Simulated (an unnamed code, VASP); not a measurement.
# SnS2 in two plane-wave programs, part 3 of 3

Aim: how closely do two programs agree when they are given the same cell, functional and k mesh? The cell is taken from a series of runs on this material, whose earlier steps may have relaxed, scaled, displaced or heated it; both programs get it as it stands.

VASP 6.6.1 and the unnamed code.

So far: VASP: zone-centre phonons, PBE, pair 1; the unnamed code: zone-centre phonons, PBE, pair 1; Comparison; the unnamed code: zone-centre phonons, PBE, pair 2; VASP: zone-centre phonons, PBE, pair 2; Side by side.

## (8) the unnamed code: zone-centre phonons, PBE, pair 3

Level of this step: the unnamed code beside VASP: Kohn-Sham DFT, plane waves, PBE (unnamed code).

Second derivatives magnify differences that forces hide, and they need a tight electronic threshold.

The cell is taken from a series of runs on this material, whose earlier steps may have relaxed, scaled, displaced or heated it; both programs get it as it stands.

File input.yaml:

```yaml
crystal:
  lattice:
    - [3.8495347573, 0.0, 0.0]
    - [-1.9247673786, 3.205572012, 0.0]
    - [0.0, 0.0, 29.504]
  atoms:
    - { symbol: Sn, position: [0.0, 0.0, 0.3389370933] }
    - { symbol: S, position: [0.3328466091, 0.6656932183, 0.3881843761] }
    - { symbol: S, position: [0.6671533909, 0.3343067817, 0.2896898105] }
  periodic: [true, true, false]
kpoints:
  mp_grid: { grid: [9, 9, 1] }
hamiltonian:
  xc: pbe
  pseudopotentials: { kind: paw, paw: { folder: soft_1 } }
scf:
  occupations: { method: fixed }
output:
  eigenvalues: true
phonons:
  method: dfpt
```

Started as:

```bash
$ dft run input.yaml --threads 4 --pin off --max-ram 16384MiB --backend cpu --events-out ev --progress --plain --runs-dir out
```

Numbers of over 12 decimals in the logs are rounded to 6 here.

The log of the run:

```text
[...]
Crystal: 3 atoms, lattice volume = 364.078 Å³
Basis set: ecut = 420 eV, 7099 PW (Γ), exchange–correlation on 54×54×400 points (8 copies of the dense FFT grid, shifted against one another)
Bands: 17, of which v1, the nominal top of the filled ones, is band 13 counted from 1 (12 counted from 0)
Symmetry: 4 space group operations
[...]
k-point 2: bands = [... 9 lower, -8.4878, -8.2318, -7.2983, -7.0594, -4.4276, -2.3850, -0.9456, -0.7295]
  k-point 24: bands = [... 9 lower, -9.6334, -8.7423, -7.7342, -6.9852, -4.1464, -1.0715, -0.4332, -0.2277]
[...]
ASR residual: 4.529e-5 → 0.000e0 eV/Å²; symmetrization residual: 7.775e-6 eV/Å²
[...]
ASR residual per site (eV/Å²): 4.53e-5 3.94e-5 4.00e-5
  Γ frequencies (cm⁻¹): 0.00 0.00 0.00 169.83 182.24 189.10 196.94 282.99 330.32
[...]
[key lines of the parts left out:]
SCF converged after 10 iterations
Free energy (F): -7829.518691 eV
Fermi energy:    -6.919755 eV
```

Wall time 37 s (4 threads of Arm Neoverse V2, shared host); peak memory 1 GiB.

## (9) VASP: zone-centre phonons, PBE, pair 3

The same cell, functional and mesh now go to VASP, with its own data sets.

File INCAR:

```
SYSTEM = SnS2
PREC = Accurate
ENCUT = 500
EDIFF = 1E-08
NELM = 120
ISMEAR = 0
SIGMA = 0.01
LREAL = .FALSE.
ALGO = Normal
GGA = PE
NBANDS = 19
LORBIT = 11
LWAVE = .FALSE.
LCHARG = .FALSE.
ISIF = 2
LDIPOL = .TRUE.
IDIPOL = 3
DIPOL = 0.5 0.5 0.339
LVHAR = .TRUE.
IBRION = 8
LASPH = .TRUE.
GGA_COMPAT = .FALSE.
EFERMI = MIDGAP
NELMDL = -8
KPAR = 2
```

File POSCAR:

```
SnS2
1.0
    3.8495347573      0.0000000000      0.0000000000
   -1.9247673786      3.2055720120      0.0000000000
    0.0000000000      0.0000000000     29.5040000000
Sn S
1 2
Direct
    0.0000000000      0.0000000000      0.3389370933
    0.3328466091      0.6656932183      0.3881843761
    0.6671533909      0.3343067817      0.2896898105
```

File KPOINTS:

```
Automatic mesh
0
Gamma
9 9 1
0 0 0
```

The projector-augmented-wave data sets are Sn_d and S (PBE family, release 64).

Started as:

```bash
$ mpirun -np 2 vasp_std
```

The log of the run:

```text
[... set-up lines as in an earlier step ...]
 entering main loop
       N       E                     dE             d eps       ncg     rms          rms(c)
DAV:   1     0.180824020218E+03    0.18082E+03   -0.10366E+04  1142   0.996E+02
DAV:   2     0.100847700868E+02   -0.17074E+03   -0.16765E+03  1279   0.223E+02
DAV:   3    -0.129996673195E+02   -0.23084E+02   -0.23014E+02  1188   0.921E+01
DAV:   4    -0.137033577821E+02   -0.70369E+00   -0.70271E+00  1400   0.198E+01
[...]
DAV:  27    -0.131753390292E+02   -0.41632E-07    0.12576E-10   983   0.520E-05    0.175E-05
DAV:  28    -0.131753390551E+02   -0.25854E-07    0.84969E-11  1006   0.409E-05    0.124E-05
DAV:  29    -0.131753390621E+02   -0.70136E-08    0.24320E-10   907   0.219E-05
   1 F= -.13175339E+02 E0= -.13175339E+02  d E =0.000000E+00
 Linear response reoptimize wavefunctions to high precision
DAV:   1    -0.131753390638E+02   -0.17467E-08    0.28749E-10  1042   0.146E-05
DAV:   2    -0.131753390638E+02   -0.18190E-11    0.27931E-10   666   0.538E-06
 Linear response DOF=           6
 Linear response progress:
[...]
RMM:  14    -0.101942813208E+00   -0.13938E-07    0.40485E-08  1948   0.739E-05    0.536E-06
RMM:  15    -0.101942796683E+00    0.16525E-07    0.64528E-08  1991   0.567E-05    0.182E-06
RMM:  16    -0.101942790384E+00    0.62993E-08   -0.21375E-08  1890   0.535E-05    0.730E-07
 first order change of Fermi-energy  -0.33558E+00
 force on displaced ion       2 direction 2 :  -0.000  -3.576  -0.394
 Linear response progress:
  Degree of freedom:   6/  6
       N       E                     dE             d eps       ncg     rms          rms(c)
RMM:   1    -0.158730758121E+00   -0.15873E+00   -0.11036E-01  2277   0.206E+00
RMM:   2    -0.131759807420E+00    0.26971E-01   -0.11191E-02  1941   0.589E-01    0.216E-01
RMM:   3    -0.130419029607E+00    0.13408E-02   -0.26552E-03  1786   0.217E-01    0.107E-01
RMM:   4    -0.130295092317E+00    0.12394E-03   -0.34074E-04  1830   0.982E-02    0.427E-02
[...]
RMM:  17    -0.130770511419E+00    0.47334E-06    0.21132E-07  1951   0.120E-04    0.160E-05
RMM:  18    -0.130770366988E+00    0.14443E-06    0.21793E-07  1901   0.892E-05    0.500E-06
RMM:  19    -0.130770361182E+00    0.58066E-08   -0.42651E-08  2022   0.695E-05    0.346E-06
 first order change of Fermi-energy  -0.43872E-01
 force on displaced ion       2 direction 3 :  -0.000  -0.395 -10.318
 Linear response finished
```

From OUTCAR (step 9):

```text
  Total       -1.8541089     -0.5579254     -0.0365985     -0.0000000     -0.0064907     -0.0000000
  in kB       -8.1592668     -2.4552290     -0.1610568     -0.0000000     -0.0285634     -0.0000000
  external PRESSURE =      -3.5918508 kB  Pullay stress =       0.0000000 kB

 POSITION                                       TOTAL-FORCE (eV/Angst)
 -----------------------------------------------------------------------------------
      0.00000      0.00000     10.00000         0.000000      0.000000      0.000000
     -0.00000      2.13393     11.45299        -0.000000     -0.002379     -0.004475
      1.92477      1.07164      8.54701         0.000000      0.002379      0.004475
 -----------------------------------------------------------------------------------
    total drift:                                0.000000     -0.000000      0.000068

[... 1 part as in an earlier step ...]

[... 1 further part left out ...]
```

## (10) Side by side

Both answers:

```
                              quantity  unnamed  VASP  difference
frequency 1 of the sorted lists (cm⁻¹)     0.0  -54.6       +54.6
```

That frequency is where the two lists differ most. Here are all the zone-centre modes by rising frequency (cm⁻¹; imaginary ones negative). Three are rigid translations and should lie at zero:

```
program                                                       modes
 unnamed    0.0, 0.0, 0.0, 169.8, 182.2, 189.1, 196.9, 283.0, 330.3
   VASP  -54.6, -0.4, 0.0, 168.1, 181.3, 187.9, 195.8, 283.6, 348.7
```

Not compared: the zone-centre modes one by one (VASP has an acoustic mode far from zero). Where the cell holds vacuum, a pressure given here is an average over it and none of the material.

## (11) What came out

| Item | Value |
| --- | --- |
| difference in frequency 1 of the sorted lists (zone-centre phonons, PBE, pair 1) | 54 cm⁻¹ |
| difference in frequency 1 of the sorted lists (zone-centre phonons, PBE, pair 2) | 54 cm⁻¹ |
| difference in frequency 1 of the sorted lists (zone-centre phonons, PBE, pair 3) | 55 cm⁻¹ |

What this shows: The difference in frequency 1 of the sorted lists is 54 cm⁻¹ (zone-centre phonons, PBE, pair 1). What causes the difference of the zone-centre phonons, PBE, pair 1 pair stays open here. What causes the difference of the zone-centre phonons, PBE, pair 2 pair stays open here. What causes the difference of the zone-centre phonons, PBE, pair 3 pair stays open here. 1 further pair of this series is not shown here. How closely two codes agree says nothing of how well the functional describes the real material.

## Going back: the dipole correction in a response run

Steps 2 and 6, named below, aren't in this part.

The input of VASP's phonon run in step 9 combines linear response (IBRION = 8) with the dipole correction (LDIPOL). VASP doesn't warn of that, but in this version the combination can spoil the modes that move atoms along the normal. The modes show it: a free slab can be moved in any direction at no cost, so three of them must be zero, yet only two lie within 10 cm⁻¹ of zero.

The rerun leaves the dipole correction out. Changes to INCAR:

```diff
-LDIPOL = .TRUE.
-IDIPOL = 3
-DIPOL = 0.5 0.5 0.339
-LVHAR = .TRUE.
-KPAR = 2
+KPAR = 8
```

KPAR shares the k points among the ranks. Before and after:

| run | LDIPOL |
| --- | --- |
| first run | on |
| rerun | off |
| finite displacements | on |

The modes in cm⁻¹, with imaginary ones negative and each column sorted, so that a row need not be the same vibration throughout:

| no. | first run | rerun | finite displacements | unnamed code, unchanged |
| --- | --- | --- | --- | --- |
| 1 | -54.6 | -0.4 | -0.1 | 0.0 |
| 2 | -0.4 | -0.1 | 0.0 | 0.0 |
| 3 | 0.0 | 0.0 | 0.0 | 0.0 |
| 4 | 168.1 | 168.1 | 168.3 | 169.8 |
| 5 | 181.3 | 181.3 | 181.3 | 182.2 |
| 6 | 187.9 | 187.9 | 187.9 | 189.1 |
| 7 | 195.8 | 195.4 | 195.6 | 196.9 |
| 8 | 283.6 | 283.4 | 283.3 | 283.0 |
| 9 | 348.7 | 330.8 | 331.4 | 330.3 |

Finite displacements (IBRION = 6) are an independent check, and do work with the dipole correction. Row by row, the rerun and that check differ by at most 0.7 cm⁻¹. Differences are taken before rounding. The first run was on 2 MPI ranks of Intel Xeon 6975P-C (Granite Rapids), shared host. The new runs used another build of VASP 6.6.1, on 8 MPI ranks of AMD EPYC (Zen 4) in a virtual machine, shared host.

Other runs of this study shared this setting, and were rerun too (modes are numbered from the lowest):

| run | quantity | first | rerun |
| --- | --- | --- | --- |
| PBE phonon run, first cell vector 3.701 Å (step 2) | mode 1 (cm⁻¹) | -54.3 | -0.3 |
|  | mode 9 (cm⁻¹) | 351.7 | 333.8 |
| PBE phonon run, first cell vector 3.776 Å (step 6) | mode 1 (cm⁻¹) | -54.2 | -0.2 |
|  | mode 9 (cm⁻¹) | 347.9 | 329.8 |

Row by row, the first run and the rerun differ most at no. 1 (-54.6 against -0.4 cm⁻¹) and no. 9 (348.7 against 330.8 cm⁻¹). Row by row, the rerun and the unnamed code differ by at most 1.7 cm⁻¹. The new values replace the first ones. The other numbers above are still those of the first settings.

[Lines on the potential files, build, host, timing and source positions are cut from VASP's logs without a mark.]

[Logs are printed without paths, hosts, clocks, repeated set-up lines and the standing remarks that a program may print on its own settings, such as how far it seeks lower states.]

[Hosts, paths, dates, database ids (printed as entryN), source tags and the programs' standing remarks are cut or masked in the printed files.]

[VASP runs that did not converge can be left out without a line of their own.]
